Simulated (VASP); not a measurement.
Input of a VASP 6.6.1 run:

INCAR

```
PREC = Accurate
ENCUT = 600
EDIFF = 1E-8
ISMEAR = -1
SIGMA = 0.05
LREAL = F
LASPH = T
NELM = 60
ALGO = Normal
ISIF = 3
LWAVE = F
LCHARG = T
IBRION = 6
NFREE = 2
POTIM = 0.015
NSW = 1
```

KPOINTS

```
Automatic mesh
0
Gamma
  7 7 7
```

File POSCAR:

```
WC
1.0
    0.0000000000      2.1926840000      2.1926840000
    2.1926840000      0.0000000000      2.1926840000
    2.1926840000      2.1926840000      0.0000000000
W C
1 1
Direct
    0.0000000000      0.0000000000      0.0000000000
    0.5000000000      0.5000000000      0.5000000000
```

Potentials or basis: VASP PAW LDA potentials, release 64 (W_sv, C).

Run with:

```bash
$ cat potpaw_LDA.64/W_sv/POTCAR potpaw_LDA.64/C/POTCAR > POTCAR
$ mpirun -np 1 vasp_std > vasp.out
```

Question: What does it give for the elastic constants C11, C12, C44?

Answer: 743, 142, 174 GPa.

Question: Predict the Voigt bulk modulus.

Answer: 342 GPa.

Question: What does it give for the highest phonon frequency at Γ?

Answer: 388 cm⁻¹.

Elastic tensor in Voigt notation (GPa, in the Cartesian axes of the cell as first typed):
```
743 142 142   0   0   0
142 743 142   0   0   0
142 142 743   0   0   0
  0   0   0 174   0   0
  0   0   0   0 174   0
  0   0   0   0   0 174
```

On the elastic constants: the cell is under a tension of 14.2 GPa (a pressure of −14.2 GPa), the mean of the first three numbers on the first "in kB" line of OUTCAR. By convention, VASP's IBRION = 6 tables give the curvature of the energy in logarithmic strain, while the moduli and stability follow from the slopes of stress against strain. In a stressed cell the two differ by the pressure in the nine constants of the upper-left block (C11, C12, …, C33). So 14.2 GPa was taken from those nine, and the others, such as C44, are unchanged. That makes C11 743 GPa in place of 757, and the Voigt bulk modulus 342 GPa in place of 356.

Caveat: the cell is under stress, which shifts elastic constants.

Timing: the LDA elastic-constant run behind this (2 atoms in its input) took 8.5 min of wall time on one MPI rank of Intel Xeon 8259CL. The host was shared, so the time is rough.

A closer look at the VASP input:

There is a warning in the output of the VASP run above:

```
Your highest band is occupied at some k-points! Unless you are
performing a calculation for an insulator or semiconductor, without
unoccupied bands, you have included TOO FEW BANDS!! Please increase
the parameter NBANDS in file INCAR to ensure that the highest band
is unoccupied at all k-points. It is always recommended to include
a few unoccupied bands to accelerate the convergence of
molecular-dynamics runs (even for insulators or semiconductors),
since the presence of unoccupied bands improves wavefunction
prediction and helps to suppress 'band-crossings'.
```

With 13 bands the highest one wasn't always empty. A run without an empty band can't tell whether further states should be occupied, and if they should, its results are off.

The run was repeated with this line in the INCAR, all else as before:

```
NBANDS = 19
```

The warning no longer appears.

|  | first run | second run |
| --- | --- | --- |
| highest mode of the calculated cell (cm⁻¹) | 388 | 388 |

Here the values hardly move, which could only be known by checking.

Both runs used VASP 6.6.1, the later one in a build with local bug fixes. The second took 138 s on one core of an Intel Xeon 6975P-C, on a shared host.
